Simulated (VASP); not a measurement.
# GaAs (F-43m) in VASP: G0W0 quasiparticle levels with PBE

Aim: the G0W0 quasiparticle levels of GaAs with PBE.

Program: VASP 6.6.1. These are calculated values, not measurements. Logs are shortened: lines on timing, memory, paths and dates and some standing lists are left out, and cuts for length are marked.

### 1 The cell of the first run

It takes space group F-43m (No. 216, cubic). The conventional cell has a = 5.666 Å, b = 5.666 Å, c = 5.666 Å, α = 90.00°, β = 90.00°, γ = 90.00°. Ga (site symmetry -43m) has 4 As at 2.45 Å within 3.2 Å. Within 3.2 Å of As (site symmetry -43m) lie 4 Ga at 2.45 Å.

### 2 G0W0 quasiparticle levels, PBE

The input, POSCAR:

```
GaAs
1.0
    0.0000000000      2.8330850947      2.8330850947
    2.8330850947      0.0000000000      2.8330850947
    2.8330850947      2.8330850947      0.0000000000
Ga As
1 1
Direct
    0.0000000000      0.0000000000      0.0000000000
    0.2500000000      0.2500000000      0.2500000000
```

The input, INCAR.step1:

```
SYSTEM = GaAs
PREC = Accurate
ENCUT = 500
EDIFF = 1E-8
ISMEAR = 0
SIGMA = 0.01
LREAL = .FALSE.
LASPH = .TRUE.
NELM = 100
ALGO = Normal
LWAVE = .TRUE.
LCHARG = .FALSE.
GGA = PE
```

The input, INCAR.step2:

```
SYSTEM = GaAs
PREC = Accurate
ENCUT = 500
EDIFF = 1E-8
ISMEAR = 0
SIGMA = 0.01
LREAL = .FALSE.
LASPH = .TRUE.
NELM = 1
ALGO = Exact
LWAVE = .TRUE.
LCHARG = .FALSE.
GGA = PE
NBANDS = 99
LOPTICS = .TRUE.
ISTART = 1
```

The input, INCAR.step3:

```
SYSTEM = GaAs
PREC = Accurate
ENCUT = 500
EDIFF = 1E-8
ISMEAR = 0
SIGMA = 0.01
LREAL = .FALSE.
LASPH = .TRUE.
ALGO = EVGW0
LWAVE = .FALSE.
LCHARG = .FALSE.
GGA = PE
NELMGW = 1
NBANDS = 99
ENCUTGW = 60.0
NOMEGA = 48
PRECFOCK = Fast
ISTART = 1
NBANDSGW = 17
```

The input, KPOINTS:

```
Automatic mesh
0
G
  4 4 4
  0 0 0
```

Potentials or basis: VASP PAW PBE potentials, release 64 (Ga_d_GW, As_GW).

Started as:

```sh
$ cat potpaw_PBE.64/Ga_d_GW/POTCAR potpaw_PBE.64/As_GW/POTCAR > POTCAR
$ cp INCAR.step1 INCAR
$ mpirun -np 1 vasp_std > vasp.out
$ cp INCAR.step2 INCAR
$ mpirun -np 1 vasp_std > vasp.out
$ cp INCAR.step3 INCAR
$ mpirun -np 1 vasp_std > vasp.out
```

OUTCAR:

```text
SYSTEM = GaAs
   PREC = Accurate
   ENCUT = 500
   EDIFF = 1E-8
   ISMEAR = 0
   LREAL = .FALSE.
   LASPH = .TRUE.
   GGA = PE
   NELMGW = 1
   ENCUTGW = 60.0
   PRECFOCK = Fast
   ISTART = 1

 ion  position               nearest neighbor table
   1  0.000  0.000  0.000-   2 2.45   2 2.45   2 2.45   2 2.45
   2  0.250  0.250  0.250-   1 2.45   1 2.45   1 2.45   1 2.45

  LATTYP: Found a face centered cubic cell.
 ALAT       =     5.6661701894

  Lattice vectors:

 A1 = (   0.0000000000,   2.8330850947,   2.8330850947)
 A2 = (   2.8330850947,   0.0000000000,   2.8330850947)
 A3 = (   2.8330850947,   2.8330850947,   0.0000000000)

Analysis of symmetry for initial positions (statically):
=====================================================================
 Subroutine PRICEL returns:
 Original cell was already a primitive cell.

 Routine SETGRP: Setting up the symmetry group for a
 face centered cubic supercell.

 Subroutine GETGRP returns: Found 24 space group operations
 (whereof 24 operations were pure point group operations)
 out of a pool of 48 trial point group operations.

The static configuration has the point symmetry T_d .

Analysis of symmetry for dynamics (positions and initial velocities):
=====================================================================
 Subroutine PRICEL returns:
 Original cell was already a primitive cell.

 Routine SETGRP: Setting up the symmetry group for a
 face centered cubic supercell.

 Subroutine GETGRP returns: Found 24 space group operations
 (whereof 24 operations were pure point group operations)
 out of a pool of 48 trial point group operations.

The dynamic configuration has the point symmetry T_d .

 Subroutine INISYM returns: Found 24 space group operations
 (whereof 24 operations are pure point group operations),
 and found     1 'primitive' translations

----------------------------------------------------------------------------------------

                                     Primitive cell

  volume of cell :      45.4788

  direct lattice vectors                    reciprocal lattice vectors
     0.000000000  2.833085095  2.833085095    -0.176486051  0.176486051  0.176486051
     2.833085095  0.000000000  2.833085095     0.176486051 -0.176486051  0.176486051
     2.833085095  2.833085095  0.000000000     0.176486051  0.176486051 -0.176486051

  length of vectors
     4.006587364  4.006587364  4.006587364     0.305682807  0.305682807  0.305682807

  position of ions in fractional coordinates (direct lattice)
     0.000000000  0.000000000  0.000000000
     0.250000000  0.250000000  0.250000000

  ion indices of the primitive-cell ions
   primitive index   ion index
                 1           1
                 2           2

----------------------------------------------------------------------------------------

 KPOINTS: Automatic mesh

Automatic generation of k-mesh.
 Grid dimensions read from file:
 generate k-points for:    4    4    4

 Generating k-lattice:

  Cartesian coordinates                     Fractional coordinates (reciprocal lattice)
    -0.044121513  0.044121513  0.044121513     0.250000000  0.000000000  0.000000000
     0.044121513 -0.044121513  0.044121513     0.000000000  0.250000000  0.000000000
     0.044121513  0.044121513 -0.044121513     0.000000000  0.000000000  0.250000000

  Length of vectors
     0.076420702  0.076420702  0.076420702

  Shift w.r.t. Gamma in fractional coordinates (k-lattice)
     0.000000000  0.000000000  0.000000000

 Subroutine IBZKPT returns following result:
 ===========================================

 Found      8 irreducible k-points:

 Following reciprocal coordinates:
            Coordinates               Weight
  0.000000  0.000000  0.000000      1.000000
  0.250000  0.000000  0.000000      8.000000
  0.500000  0.000000  0.000000      4.000000
  0.250000  0.250000  0.000000      6.000000
  0.500000  0.250000  0.000000     24.000000
 -0.250000  0.250000  0.000000     12.000000
  0.500000  0.500000  0.000000      3.000000
 -0.250000  0.500000  0.250000      6.000000
   k-points           NKPTS =      8   k-points in BZ     NKDIM =     64   number of bands    NBANDS=     99
   number of dos      NEDOS =    301   number of ions     NIONS =      2
   total plane-waves  NPLWV =  27000
   dimension x,y,z NGX =    30 NGY =   30 NGZ =   30
   dimension x,y,z NGXF=    60 NGYF=   60 NGZF=   60
   ions per type =               1   1
   NGX,Y,Z   is equivalent  to a cutoff of  12.45, 12.45, 12.45 a.u.
   NGXF,Y,Z  is equivalent  to a cutoff of  24.90, 24.90, 24.90 a.u.
 SYSTEM =  GaAs
   PREC   = accura    normal or accurate (medium, high low for compatibility)
   ISTART =      1    job   : 0-new  1-cont  2-samecut
   ICHARG =      0    charge: 1-file 2-atom 10-const
   ISPIN  =      1    spin polarized calculation?
   LNONCOLLINEAR =      F non collinear calculations
   LSORBIT =      F    spin-orbit coupling
   LASPH  =      T    aspherical Exc in radial PAW
   ENCUT  =  500.0 eV  36.75 Ry    6.06 a.u.   7.30  7.30  7.30*2*pi/ulx,y,z
   NELM   =     60;   NELMIN=  2; NELMDL=  0     # of ELM steps
   EDIFF  = 0.1E-07   stopping-criterion for ELM
   LREAL  =      F    real-space projection
   EDIFFG = 0.1E-06   stopping-criterion for IOM
   NSW    =      0    number of steps for IOM
   IBRION =     -1    ionic relax: 0-MD 1-quasi-New 2-CG
   NFREE  =      0    steps in history (QN), initial steepest desc. (CG)
   ISIF   =      0    stress and relaxation
   ISYM   =      3    0-nonsym 1-usesym 2-fastsym
   POTIM  = 0.5000    time-step for ionic-motion
   TEBEG  =    0.0;   TEEND  =   0.0 temperature during run
   PSTRESS=    0.0 pullay stress
   NELECT =      18.0000    total number of electrons
   NUPDOWN=      -1.0000    fix difference up-down
   EMIN   =  10.00;   EMAX   =-10.00  energy-range for DOS
   EFERMI =   0.00;   METHOD = LEGACY
   ISMEAR =     0;   SIGMA  =   0.01  broadening in eV -4-tet -1-fermi 0-gaus
   EFERMI_NEDOS =   21; number of points for ismear=-14 and -15
   IALGO  =     38    algorithm
   IMIX   =      4    mixing-type and parameters
     AMIX     =   0.40;   BMIX     =  1.00
     AMIX_MAG =   1.60;   BMIX_MAG =  1.00
  volume/ion in A,a.u.               =      22.74       153.45
  Fermi-wavevector in a.u.,A,eV,Ry     =   1.201977  2.271407 19.656990  1.444748
  Thomas-Fermi vector in A             =   2.337771
   LORBIT       =      0    0 simple, 1 ext, 2 COOP (PROOUT), +10 PAW based schemes
   GGA     = PE    functional components
   LHFCALC =     T    Hartree Fock is set to
   PRECFOCK=fast      Normal, Fast or Accurate (Low or Medium for compatibility)
   ENCUT4O =  -1.0   cutoff for four orbital integrals eV
   NKREDX  =     1    reduce k-point grid by
   NKREDY  =     1    reduce k-point grid by
   NKREDZ  =     1    reduce k-point grid by
   AEXX    =    1.0000 exact exchange contribution
   HFSCREEN=    0.0000 screening length (either q_TF or 0.3 A-1)
   HFSCREENC=   0.0000 screening length for correlation (either q_TF or 0.3 A-1)
   ENCUTFOCK=  -1.0 apply spherical cutoff to Coloumb kernel
   IVDW    =     0    specifies the selected vdW correction
   LEPSILON=     F    determine dielectric tensor
   LRPA    =     F    only Hartree local field effects (RPA)
   LRPAFORCE           =     F    calculate RPA forces
   ENCUTGW             =  60.0    cutoff for response function in eV
   ENCUTGWSOFT         =  48.0    soft cutoff for Coulomb kernel in GW response function in eV
   ENCUTLF             =  -1.0    cutoff for local field effects
   NELMGW              =     1    number of iterations in solving QP/BSE equation
   NELMHF              =     1    number of iterations in the inner HF iteration
   NKREDLFX            =     1    NKREDLFY  =   1   NKREDLFZ  =   1
 non-spin polarized calculation
 Gauss-broadening in eV      SIGMA  =   0.01
  energy-cutoff  :      500.00
  volume of cell :       45.48
 maximum number of plane-waves:      1174
 NGX is ok and might be reduce to    30
  NGX = 18; NGY = 18; NGZ = 18
   NGX = 15   NGY = 15   NGZ = 15
 maximum number of plane-waves:        59
 NGX is ok and might be reduce to    14

 QP shifts <psi_nk| G(iteration)W_0 |psi_nk>: iteration 1
 for sc-GW calculations column KS-energies equals QP-energies in previous step
 and V_xc(KS)=  KS-energies - (<T + V_ion + V_H > + <T+V_H+V_ion>^1  + <V_x>^1)

 k-point   1 :       0.0000    0.0000    0.0000
  band No.  KS-energies  QP-energies   sigma(KS)   V_xc(KS)     V^pw_x(r,r')   Z            occupation Imag(sigma)

      1     -11.0129     -14.2460     -26.4929     -21.7135     -35.0689       0.6765       2.0000       0.2734
      2     -11.0129     -14.2460     -26.4929     -21.7135     -35.0689       0.6765       2.0000       0.2734
      3     -11.0129     -14.2460     -26.4929     -21.7135     -35.0689       0.6765       2.0000       0.2734
      4     -10.9369     -14.1999     -26.6257     -21.8123     -35.1674       0.6779       2.0000       0.2404
      5     -10.9369     -14.1999     -26.6257     -21.8123     -35.1674       0.6779       2.0000       0.2404
      6      -8.8466      -9.0384     -11.4272     -11.1257     -18.0789       0.6363       2.0000       0.9857
[... 9 lines left out ...]
     16      13.8927      13.8788      -9.8081      -9.7894      -4.4837       0.7458       0.0000      -0.2957
     17      15.3359      15.1353      -7.9460      -7.6797      -2.2097       0.7530       0.0000      -0.4196

 k-point   2 :       0.2500    0.0000    0.0000
  band No.  KS-energies  QP-energies   sigma(KS)   V_xc(KS)     V^pw_x(r,r')   Z            occupation Imag(sigma)

      1     -11.0534     -14.2126     -26.1763     -21.4982     -34.7432       0.6753       2.0000       0.2885
      2     -11.0021     -14.2421     -26.5206     -21.7352     -35.0963       0.6771       2.0000       0.2721
      3     -11.0021     -14.2421     -26.5206     -21.7352     -35.0963       0.6771       2.0000       0.2721
      4     -10.9365     -14.2046     -26.6252     -21.8131     -35.1700       0.6791       2.0000       0.2409
      5     -10.9365     -14.2046     -26.6252     -21.8131     -35.1700       0.6791       2.0000       0.2409
      6      -8.1606      -8.4051     -11.8600     -11.4905     -18.2864       0.6617       2.0000       0.9432
[... 9 lines left out ...]
     16      12.8140      12.7138      -9.1731      -9.0403      -3.9638       0.7542       0.0000      -0.2709
     17      15.7054      15.7127      -8.6465      -8.6561      -2.8176       0.7518       0.0000      -0.4911

 k-point   3 :       0.5000    0.0000    0.0000
  band No.  KS-energies  QP-energies   sigma(KS)   V_xc(KS)     V^pw_x(r,r')   Z            occupation Imag(sigma)
[... 85 lines left out ...]
      1     -11.1193     -14.2129     -25.9283     -21.3303     -34.4973       0.6728       2.0000       0.3012
      2     -10.9650     -14.2369     -26.6260     -21.8165     -35.2034       0.6803       2.0000       0.2678
      3     -10.9650     -14.2369     -26.6260     -21.8165     -35.2034       0.6803       2.0000       0.2678
      4     -10.9617     -14.1986     -26.5282     -21.7377     -35.0675       0.6757       2.0000       0.2454
      5     -10.9245     -14.2002     -26.6499     -21.8384     -35.2039       0.6808       2.0000       0.2404
      6      -6.3604      -6.5570     -12.6120     -12.3267     -18.4557       0.6893       2.0000       0.7645
[... 9 lines left out ...]
     16      17.1100      17.1105      -9.8658      -9.8664      -4.0735       0.7471       0.0000      -0.5623
     17      17.1100      17.1105      -9.8658      -9.8664      -4.0735       0.7471       0.0000      -0.5623

 k-point   8 :      -0.2500    0.5000    0.2500
  band No.  KS-energies  QP-energies   sigma(KS)   V_xc(KS)     V^pw_x(r,r')   Z            occupation Imag(sigma)

      1     -11.1063     -14.1968     -25.9358     -21.3421     -34.5087       0.6728       2.0000       0.3026
      2     -10.9828     -14.2451     -26.5799     -21.7766     -35.1519       0.6792       2.0000       0.2661
      3     -10.9696     -14.2267     -26.5872     -21.7885     -35.1609       0.6787       2.0000       0.2662
      4     -10.9472     -14.2073     -26.6015     -21.7933     -35.1477       0.6780       2.0000       0.2436
      5     -10.9327     -14.1970     -26.6248     -21.8166     -35.1745       0.6789       2.0000       0.2410
      6      -6.3037      -6.5070     -12.7361     -12.4411     -18.5787       0.6892       2.0000       0.7559
[... 9 lines left out ...]
     16      17.0678      17.1076      -9.4166      -9.4699      -3.3931       0.7463       0.0000      -0.6257
     17      17.4175      17.6118      -9.7177      -9.9797      -3.5746       0.7417       0.0000      -0.6241
```

Run time: 2.1 min. Hardware: 1 thread of Intel Xeon Platinum 8559C (Emerald Rapids), shared host; peak memory 0.43 GiB.

What came out:

```
Quasiparticle gap                                   : 1.33 eV
Least direct quasiparticle gap                      : 1.33 eV
Band gap of the starting levels on the mesh         : 0.45 eV
Least direct gap of the starting levels on the mesh : 0.45 eV
```

Caveat: the k points lie up to 0.48 Å⁻¹ apart; screening cutoff and mesh are small and nothing is extrapolated, so the quasiparticle values aren't converged.

A closer look at the VASP input:

There is a warning in the output of the VASP run above:

```
Automatic setting of frequency mesh for GW failed. Frequency mesh
properly not suitable for determining QP energies. Consider
increasing number of kpoints.
```

The frequency grid, with NOMEGA = 48 and OMEGAMAX left to VASP, is too coarse for a Kohn–Sham gap of 0.45 eV. The warning speaks of k-points, but it appears when OMEGAMAX/NOMEGA is more than about half the Kohn–Sham gap, and a denser frequency grid ends it on the same k mesh.

So the calculation was run again with these lines in the INCAR, all else as before:

```
NOMEGA = 144
OMEGAMAX = 30
```

The warning no longer appears. A third run, with NOMEGA = 240, tests whether that is enough.

|  | first run | second run | third run |
| --- | --- | --- | --- |
| quasiparticle gap (eV) | 1.33 | 1.32 | 1.30 |

Here the coarse grid did little harm: the three gaps lie within 0.03 eV. That could only be known by checking. The k mesh, the bands and the response cutoff are unchanged, so this says nothing about their convergence.

All runs used VASP 6.6.1, the later ones in a build with local bug fixes that don't change this comparison. The second took 182 s on one core of an Intel Xeon Platinum 8375C, on a shared host.
